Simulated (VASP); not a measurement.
# HfZrSe3 (Cmmm) in VASP: notebook

Runs on HfZrSe3. Level: PBE. Tasks: relaxation of cell and atoms.

Program: VASP 6.6.1. These are calculated values, not measurements. Logs are shortened: lines on timing, memory, paths and dates and some standing lists are left out, and cuts for length are marked.

### Step 1. The structure

It takes space group Cmmm (No. 65, orthorhombic). The conventional cell has a = 6.418 Å, b = 7.024 Å, c = 5.400 Å, α = 90.00°, β = 90.00°, γ = 90.00°. Zr (site symmetry mmm) is surrounded by 2 Hf at 2.70 Å. Around Hf (site symmetry mmm) lie 2 Zr at 2.70 Å. Around Se (site symmetry mm2) lie 2 Se at 1.79 to 1.81 Å. Se (site symmetry mmm) is surrounded by 2 Se at 1.81 Å.

The cell was built by a generator and needn't be a form met in nature.

### Step 2. Relaxation of cell and atoms, PBE

Contents of INCAR:

```
SYSTEM = HfZrSe3
ALGO     = Fast           ! electronic algorithm
EDIFF    = 1E-4           ! SCF threshold, eV
EDIFFG   = -0.08          ! ionic threshold
ENCUT    = 520            ! plane-wave cutoff, eV
GGA      = PE             ! functional
IBRION   = 2              ! ionic algorithm
ISIF     = 3              ! what is computed and relaxed
ISMEAR   = 0              ! smearing method
KPAR     = 2            
LASPH    = .True.         ! aspherical terms in the spheres
LCHARG   = .False.        ! write CHGCAR
LREAL    = .False.        ! projectors in reciprocal space
LWAVE    = .False.        ! write WAVECAR
NELM     = 60             ! most SCF steps
NSW      = 24             ! ionic steps
PREC     = Normal         ! precision mode
SIGMA    = 0.15           ! smearing width, eV
```

Contents of KPOINTS:

```
k-points
0
Gamma
  3 3 3
  0 0 0
```

Contents of POSCAR:

```
HfZrSe3
1.0
    3.2091554900     -3.5120946100      0.0000000000
    3.2091554900      3.5120946100      0.0000000000
    0.0000000000      0.0000000000      5.4003408500
Zr Hf Se
1 1 3
Direct
    0.0000000000      0.0000000000      0.0000000000
    0.0000000000      0.0000000000      0.5000000000
    0.5000000000      0.5000000000      0.1657391400
    0.5000000000      0.5000000000      0.8342608600
    0.5000000000      0.5000000000      0.5000000000
```

Potentials or basis: VASP PAW PBE potentials, release 64 (Zr_sv, Hf_pv, Se).

The run is started by

```console
$ cat potpaw_PBE.64/Zr_sv/POTCAR potpaw_PBE.64/Hf_pv/POTCAR potpaw_PBE.64/Se/POTCAR > POTCAR
$ mpirun -np 2 vasp_std > vasp.out
```

OUTCAR:

```text
SYSTEM = HfZrSe3
   EDIFF = 1E-4
   EDIFFG = -0.08
   ENCUT = 520
   GGA = PE
   IBRION = 2
   ISIF = 3
   ISMEAR = 0
   LASPH = .True.
   LREAL = .False.
   NELM = 60
   NSW = 24
   PREC = Normal

 ion  position               nearest neighbor table
   1  0.000  0.000  0.000-   2 2.70   2 2.70   4 3.33   3 3.33   3 3.33   4 3.33
   2  0.000  0.000  0.500-   1 2.70   1 2.70   5 3.21   5 3.21
   3  0.500  0.500  0.166-   4 1.79   5 1.81   1 3.33   1 3.33
   4  0.500  0.500  0.834-   3 1.79   5 1.81   1 3.33   1 3.33
   5  0.500  0.500  0.500-   3 1.81   4 1.81   2 3.21   2 3.21

  LATTYP: Found a base centered orthorhombic cell.
 ALAT       =     6.4183109800
 B/A-ratio  =     1.0943983926
 C/A-ratio  =     0.8413959478

  Lattice vectors:

 A1 = (   3.2091554900,  -3.5120946100,   0.0000000000)
 A2 = (   3.2091554900,   3.5120946100,   0.0000000000)
 A3 = (   0.0000000000,   0.0000000000,   5.4003408500)

Analysis of symmetry for initial positions (statically):
=====================================================================
 Subroutine PRICEL returns:
 Original cell was already a primitive cell.

 Routine SETGRP: Setting up the symmetry group for a
 base centered orthorhombic supercell.

 Subroutine GETGRP returns: Found  8 space group operations
 (whereof  8 operations were pure point group operations)
 out of a pool of  8 trial point group operations.

The static configuration has the point symmetry D_2h.

Analysis of symmetry for dynamics (positions and initial velocities):
=====================================================================
 Subroutine PRICEL returns:
 Original cell was already a primitive cell.

 Routine SETGRP: Setting up the symmetry group for a
 base centered orthorhombic supercell.

 Subroutine GETGRP returns: Found  8 space group operations
 (whereof  8 operations were pure point group operations)
 out of a pool of  8 trial point group operations.

The dynamic configuration has the point symmetry D_2h.

 Subroutine INISYM returns: Found  8 space group operations
 (whereof  8 operations are pure point group operations),
 and found     1 'primitive' translations

----------------------------------------------------------------------------------------

                                     Primitive cell

  volume of cell :     121.7329

  direct lattice vectors                    reciprocal lattice vectors
     3.209155490 -3.512094610  0.000000000     0.155804230 -0.142365185  0.000000000
     3.209155490  3.512094610  0.000000000     0.155804230  0.142365185  0.000000000
     0.000000000  0.000000000  5.400340850     0.000000000  0.000000000  0.185173497

  length of vectors
     4.757466501  4.757466501  5.400340850     0.211051662  0.211051662  0.185173497

  position of ions in fractional coordinates (direct lattice)
     0.000000000  0.000000000  0.000000000
     0.000000000  0.000000000  0.500000000
     0.500000000  0.500000000  0.165739140
     0.500000000  0.500000000  0.834260860
     0.500000000  0.500000000  0.500000000

  ion indices of the primitive-cell ions
   primitive index   ion index
                 1           1
                 2           2
                 3           3
                 4           4
                 5           5

----------------------------------------------------------------------------------------

 KPOINTS: k-points

Automatic generation of k-mesh.
 Grid dimensions read from file:
 generate k-points for:    3    3    3

 Generating k-lattice:

  Cartesian coordinates                     Fractional coordinates (reciprocal lattice)
     0.051934743 -0.047455062  0.000000000     0.333333333  0.000000000  0.000000000
     0.051934743  0.047455062  0.000000000     0.000000000  0.333333333  0.000000000
     0.000000000  0.000000000  0.061724499     0.000000000  0.000000000  0.333333333

  Length of vectors
     0.070350554  0.070350554  0.061724499

  Shift w.r.t. Gamma in fractional coordinates (k-lattice)
     0.000000000  0.000000000  0.000000000

 Subroutine IBZKPT returns following result:
 ===========================================

 Found      8 irreducible k-points:

 Following reciprocal coordinates:
            Coordinates               Weight
  0.000000  0.000000  0.000000      1.000000
  0.333333  0.000000  0.000000      4.000000
  0.333333  0.333333  0.000000      2.000000
 -0.333333  0.333333  0.000000      2.000000
  0.000000  0.000000  0.333333      2.000000
  0.333333  0.000000  0.333333      8.000000
  0.333333  0.333333  0.333333      4.000000
 -0.333333  0.333333  0.333333      4.000000
   k-points           NKPTS =      8   k-points in BZ     NKDIM =      8   number of bands    NBANDS=     24
   number of dos      NEDOS =    301   number of ions     NIONS =      5
   total plane-waves  NPLWV =  23520
   dimension x,y,z NGX =    28 NGY =   28 NGZ =   30
   dimension x,y,z NGXF=    56 NGYF=   56 NGZF=   60
   ions per type =               1   1   3
   NGX,Y,Z   is equivalent  to a cutoff of   9.78,  9.78,  9.24 a.u.
   NGXF,Y,Z  is equivalent  to a cutoff of  19.57, 19.57, 18.47 a.u.
 SYSTEM =  HfZrSe3
   PREC   = normal    normal or accurate (medium, high low for compatibility)
   ISTART =      0    job   : 0-new  1-cont  2-samecut
   ICHARG =      2    charge: 1-file 2-atom 10-const
   ISPIN  =      1    spin polarized calculation?
   LNONCOLLINEAR =      F non collinear calculations
   LSORBIT =      F    spin-orbit coupling
   LASPH  =      T    aspherical Exc in radial PAW
   ENCUT  =  520.0 eV  38.22 Ry    6.18 a.u.   8.85  8.85 10.04*2*pi/ulx,y,z
   NELM   =     60;   NELMIN=  2; NELMDL= -5     # of ELM steps
   EDIFF  = 0.1E-03   stopping-criterion for ELM
   LREAL  =      F    real-space projection
   EDIFFG = -.8E-01   stopping-criterion for IOM
   NSW    =     24    number of steps for IOM
   IBRION =      2    ionic relax: 0-MD 1-quasi-New 2-CG
   NFREE  =      1    steps in history (QN), initial steepest desc. (CG)
   ISIF   =      3    stress and relaxation
   ISYM   =      2    0-nonsym 1-usesym 2-fastsym
   POTIM  = 0.5000    time-step for ionic-motion
   TEBEG  =    0.0;   TEEND  =   0.0 temperature during run
   PSTRESS=    0.0 pullay stress
   NELECT =      40.0000    total number of electrons
   NUPDOWN=      -1.0000    fix difference up-down
   EMIN   =  10.00;   EMAX   =-10.00  energy-range for DOS
   EFERMI =   0.00;   METHOD = LEGACY
   ISMEAR =     0;   SIGMA  =   0.15  broadening in eV -4-tet -1-fermi 0-gaus
   EFERMI_NEDOS =   21; number of points for ismear=-14 and -15
   IALGO  =     68    algorithm
   IMIX   =      4    mixing-type and parameters
     AMIX     =   0.40;   BMIX     =  1.00
     AMIX_MAG =   1.60;   BMIX_MAG =  1.00
  volume/ion in A,a.u.               =      24.35       164.30
  Fermi-wavevector in a.u.,A,eV,Ry     =   1.129689  2.134802 17.363708  1.276197
  Thomas-Fermi vector in A             =   2.266383
   LORBIT       =      0    0 simple, 1 ext, 2 COOP (PROOUT), +10 PAW based schemes
   GGA     = PE    functional components
   LHFCALC =     F    Hartree Fock is set to
   AEXX    =    0.0000 exact exchange contribution
   IVDW    =     0    specifies the selected vdW correction
   LEPSILON=     F    determine dielectric tensor
   LRPA    =     F    only Hartree local field effects (RPA)
 conjugate gradient relaxation of ions
 non-spin polarized calculation
 RMM-DIIS sequential band-by-band and
 Gauss-broadening in eV      SIGMA  =   0.15
  energy-cutoff  :      520.00
  volume of cell :      121.73
 maximum number of plane-waves:      3294
   NGX = 17   NGY = 17   NGZ = 21

--------------------------------------- Ionic step        1  -------------------------------------------

 number of electron      40.0000002 magnetization

 Free energy of the ion-electron system (eV)
  ---------------------------------------------------
  ext. energy  EPLUGINS =         0.00000000
  ---------------------------------------------------
  free energy    TOTEN  =        -6.76858866 eV

  energy without entropy =       -6.70253663  energy(sigma->0) =       -6.73556264

 E-fermi :   5.9209     XC(G=0):  -9.8165

 val. band max:        5.9112813753   @ k =   0.3333   0.0000   0.0000
 cond. band min:       5.9806457855   @ k =   0.3333   0.3333   0.3333
 fundamental gap:      0.0693644102
 Fermi energy:         5.9209278401

 k-point     1 :       0.0000    0.0000    0.0000
  band No.  band energies     occupation
      1     -43.2334      2.00000
      2     -25.6053      2.00000
      3     -25.5224      2.00000
      4     -25.3159      2.00000
      5     -21.4885      2.00000
      6     -21.3885      2.00000
[... 241 lines left out ...]
  energy  without entropy=       -6.7025366316  energy(sigma->0) =       -6.73556264

--------------------------------------- Ionic step        2  -------------------------------------------

 number of electron      40.0000423 magnetization

------------------------ aborting loop EDIFF was not reached (unconverged)  ----------------------------

  FORCE on cell =-STRESS in cart. coord.  units (eV):
  Direction    XX          YY          ZZ          XY          YZ          ZX
  --------------------------------------------------------------------------------------
  -------------------------------------------------------------------------------------
  Total      -12.5416382    -13.4554492    -75.6823435      0.0000000      0.0000000      0.0000000
  in kB      -74.9310238    -80.3906604   -452.1702332      0.0000000      0.0000000      0.0000000
  external PRESSURE =    -202.4973058 kB  Pullay stress =       0.0000000 kB

 VOLUME and BASIS-vectors are now :
 -----------------------------------------------------------------------------
  energy-cutoff  :      520.00
  volume of cell :      268.17
      direct lattice vectors                 reciprocal lattice vectors
     3.026810696 -3.397209308  0.000000000     0.165190377 -0.147179627  0.000000000
     3.026810696  3.397209308  0.000000000     0.165190377  0.147179627  0.000000000
     0.000000000  0.000000000 13.039640681     0.000000000  0.000000000  0.076689230
[... 276 lines left out ...]
     23       6.5890      0.00000
     24       6.9914      0.00000

[... ionic steps 4 to 12 ...]

--------------------------------------- Ionic step       13  -------------------------------------------

 number of electron      39.9999973 magnetization

------------------------ aborting loop because EDIFF is reached ----------------------------------------

  FORCE on cell =-STRESS in cart. coord.  units (eV):
  Direction    XX          YY          ZZ          XY          YZ          ZX
  --------------------------------------------------------------------------------------
  -------------------------------------------------------------------------------------
  Total       -0.4064519      1.6391080      0.6119997      0.0000000      0.0000000      0.0000000
  in kB       -5.6311576     22.7088994      8.4789039      0.0000000      0.0000000      0.0000000
  external PRESSURE =       8.5188819 kB  Pullay stress =       0.0000000 kB
[... 63 lines left out ...]
  energy  without entropy=      -31.5463349111  energy(sigma->0) =      -31.56226805

--------------------------------------- Ionic step       15  -------------------------------------------

 number of electron      39.9999932 magnetization

 Free energy of the ion-electron system (eV)
  ---------------------------------------------------
  ext. energy  EPLUGINS =         0.00000000
  ---------------------------------------------------
  free energy    TOTEN  =       -31.57874170 eV

  energy without entropy =      -31.54766704  energy(sigma->0) =      -31.56320437

 E-fermi :   5.7440     XC(G=0): -10.1265

 val. band max:        5.6031679773   @ k =  -0.3333   0.3333   0.0000
 cond. band min:       5.7691954661   @ k =   0.3333   0.0000   0.0000
 fundamental gap:      0.1660274888
 Fermi energy:         5.7439649479

 k-point     1 :       0.0000    0.0000    0.0000
  band No.  band energies     occupation
      1     -43.8800      2.00000
      2     -26.4080      2.00000
      3     -26.4056      2.00000
      4     -26.2084      2.00000
      5     -21.9542      2.00000
      6     -21.7737      2.00000
[... 237 lines left out ...]
  FREE ENERGIE OF THE ION-ELECTRON SYSTEM (eV)
  ---------------------------------------------------
  free  energy   TOTEN  =       -31.5787417035 eV

  energy  without entropy=      -31.5476670436  energy(sigma->0) =      -31.56320437

 reached required accuracy - stopping structural energy minimisation
```

It took 2.3 min on 2 MPI ranks of Intel Xeon Platinum 8488C (Sapphire Rapids), shared host; peak memory 0.17 GiB.

Results:

| Item | Value |
| --- | --- |
| Free energy | -31.5787 eV |
| Relaxed volume | 23.51 Å³/atom |
| Relaxed cell | a = 3.592 Å, b = 3.592 Å, c = 9.111 Å, α = 90.00°, β = 90.00°, γ = 90.07° |
| Space group after relaxing (to 0.05 Å) | P4/mmm (No. 123) |
| Energy gained by relaxing | 4962.0 meV/atom |
| Ionic steps | 15 |
| Pressure after relaxing | -0.2 GPa |
| Largest force after relaxing | 0.037 eV/Å |
| Band gap on the k mesh | none (metal or under the smearing width) |

Forces on the atoms (eV/Å):
```
Zr   0.000  0.000  0.000
Hf   0.000  0.000  0.000
Se   0.000  0.000 -0.037
Se   0.000  0.000  0.037
Se   0.000  0.000  0.000
```

Step by step:
```tsv
step	energy change (eV)	largest force (eV/Å)	pressure (GPa)	volume (Å³)
1	0.0000	0.8383	60.25	121.73
2	19.9407	0.1998	-20.25	268.17
3	-16.8181	0.7827	-11.14	176.76
4	-18.3495	0.6438	-10.95	174.35
5	-22.8232	0.8034	-7.78	130.04
6	-23.5795	0.6151	0.11	116.19
7	-23.5776	0.5203	2.77	113.33
8	-23.8757	0.1348	18.60	101.47
9	-24.4611	0.3486	8.11	106.39
10	-24.6101	0.6655	-4.41	121.07
11	-24.7412	0.5640	-0.20	114.51
12	-24.7838	0.3271	0.28	115.12
13	-24.7973	0.1132	0.85	115.64
14	-24.8096	0.0226	-0.24	117.88
15	-24.8102	0.0375	-0.16	117.55
```

Final structure:
```
Zr Hf Se
1.0
     2.53840   -2.54140    0.00000
     2.53840    2.54140    0.00000
     0.00000    0.00000    9.11109
Zr Hf Se
1 1 3
Cartesian
  0.0000 0.0000 0.0000
  0.0000 0.0000 4.5555
  2.5384 0.0000 1.4235
  2.5384 0.0000 7.6876
  2.5384 0.0000 4.5555
```

Caveat: the k mesh is coarse (spacing up to 0.44 Å⁻¹), so the values aren't converged; this functional lacks dispersion, which binds the layers, so the pressure and a relaxed spacing across them are unreliable; the relaxation stopped at a loose force limit of 0.08 eV/Å, so its end isn't a converged minimum. The run has no spin-orbit coupling, so splittings on Hf are missing.

### Step 3. Relaxation of cell and atoms, PBE

This run uses another cell than the first one, of 19.64 Å³/atom, 0.807 times its volume.

INCAR is that of step 2.

KPOINTS is that of step 2.

Contents of POSCAR:

```
HfZrSe3
1.0
    4.6137766700      0.0000000000      0.0000000000
    0.0000000000      4.6137766700      0.0000000000
    0.0000000000      0.0000000000      4.6137766700
Zr Hf Se
1 1 3
Direct
    0.5000000000      0.5000000000      0.5000000000
    0.0000000000      0.0000000000      0.0000000000
    0.5000000000      0.5000000000      0.0000000000
    0.0000000000      0.5000000000      0.5000000000
    0.5000000000      0.0000000000      0.5000000000
```

Potentials or basis: VASP PAW PBE potentials, release 64 (Zr_sv, Hf_pv, Se).

The run is started by

```console
$ cat potpaw_PBE.64/Zr_sv/POTCAR potpaw_PBE.64/Hf_pv/POTCAR potpaw_PBE.64/Se/POTCAR > POTCAR
$ mpirun -np 2 vasp_std > vasp.out
```

Run time: 30 s. Hardware: 2 MPI ranks of Intel Xeon Platinum 8488C (Sapphire Rapids), shared host; peak memory 0.15 GiB.

The run converged. Its results:

- Free energy: -29.6294 eV
- Relaxed volume: 26.75 Å³/atom
- Relaxed cell: a = 5.114 Å, b = 5.114 Å, c = 5.114 Å, α = 90.00°, β = 90.00°, γ = 90.00°
- Space group after relaxing (to 0.05 Å): Pm-3m (No. 221)
- Energy gained by relaxing: 682.9 meV/atom
- Ionic steps: 4
- Pressure after relaxing: -0.4 GPa

Step by step:
| step | energy change (eV) | largest force (eV/Å) | pressure (GPa) | volume (Å³) |
| --- | --- | --- | --- | --- |
| 1 | 0.0000 | 0.0000 | 41.08 | 98.21 |
| 2 | -0.8080 | 0.0000 | -10.85 | 188.59 |
| 3 | -3.4071 | 0.0000 | -1.14 | 135.24 |
| 4 | -3.4144 | 0.0000 | -0.45 | 133.73 |

Final structure:
```xyz
5
Lattice="5.1138 0.0000 0.0000 0.0000 5.1138 0.0000 0.0000 0.0000 5.1138" Properties=species:S:1:pos:R:3 pbc="T T T"
Zr    2.5569    2.5569    2.5569
Hf    0.0000    0.0000    0.0000
Se    2.5569    2.5569    0.0000
Se    0.0000    2.5569    2.5569
Se    2.5569    0.0000    2.5569
```

Levels at points of the mesh, in eV from the Fermi level:
```
           k point  band 18  band 19  band 20  band 21  band 22  band 23
(0.00, 0.00, 0.00)    -1.10    -1.10    -1.10    -0.75    -0.75    -0.75
```

Caveat: the k mesh is coarse (spacing up to 0.45 Å⁻¹), so the values aren't converged; the volume moved by over 15 % at a fixed basis, so the end points are rough; the bands computed are all filled at some k points, so no gap is given; the relaxation stopped at a loose force limit of 0.08 eV/Å, so its end isn't a converged minimum.

The «fundamental gap» in VASP's log is the distance between the sampled levels on either side of the Fermi energy, which even a metal has on a finite mesh.

Follow-up:

The output of one of the VASP runs behind these results (HfZrSe3, PBE, 3×3×3 mesh) holds a warning:

```
Your highest band is occupied at some k-points! Unless you are
performing a calculation for an insulator or semiconductor, without
unoccupied bands, you have included TOO FEW BANDS!! Please increase
the parameter NBANDS in file INCAR to ensure that the highest band
is unoccupied at all k-points. It is always recommended to include
a few unoccupied bands to accelerate the convergence of
molecular-dynamics runs (even for insulators or semiconductors),
since the presence of unoccupied bands improves wavefunction
prediction and helps to suppress 'band-crossings'.
```

With 24 bands the highest one wasn't always empty. A run without an empty band can't tell whether further states should be occupied, and if they should, its results are off.

The run was repeated with this line in the INCAR, and nothing else changed:

```
NBANDS = 34
```

The warning no longer appears.

|  | first run | second run |
| --- | --- | --- |
| energy per atom, σ → 0 (eV) | -5.9197 | -5.9257 |
| relaxed volume per atom (Å³) | 26.75 | 26.69 |
| relaxed length of the first cell vector (Å) | 5.114 | 5.110 |

With the change the energy per atom falls by 0.0060 eV. As far as this setting goes, the second run's values are the better ones. But the second run ends far from its input cell, whose plane waves it kept, so it should be relaxed again from there. The other settings and the input cell are as before, and weren't tested.

Both runs used VASP 6.6.1, the later one in a build with local bug fixes that don't change this comparison. The second took 47 s on one core of an Intel Xeon Platinum 8375C, on a shared host.
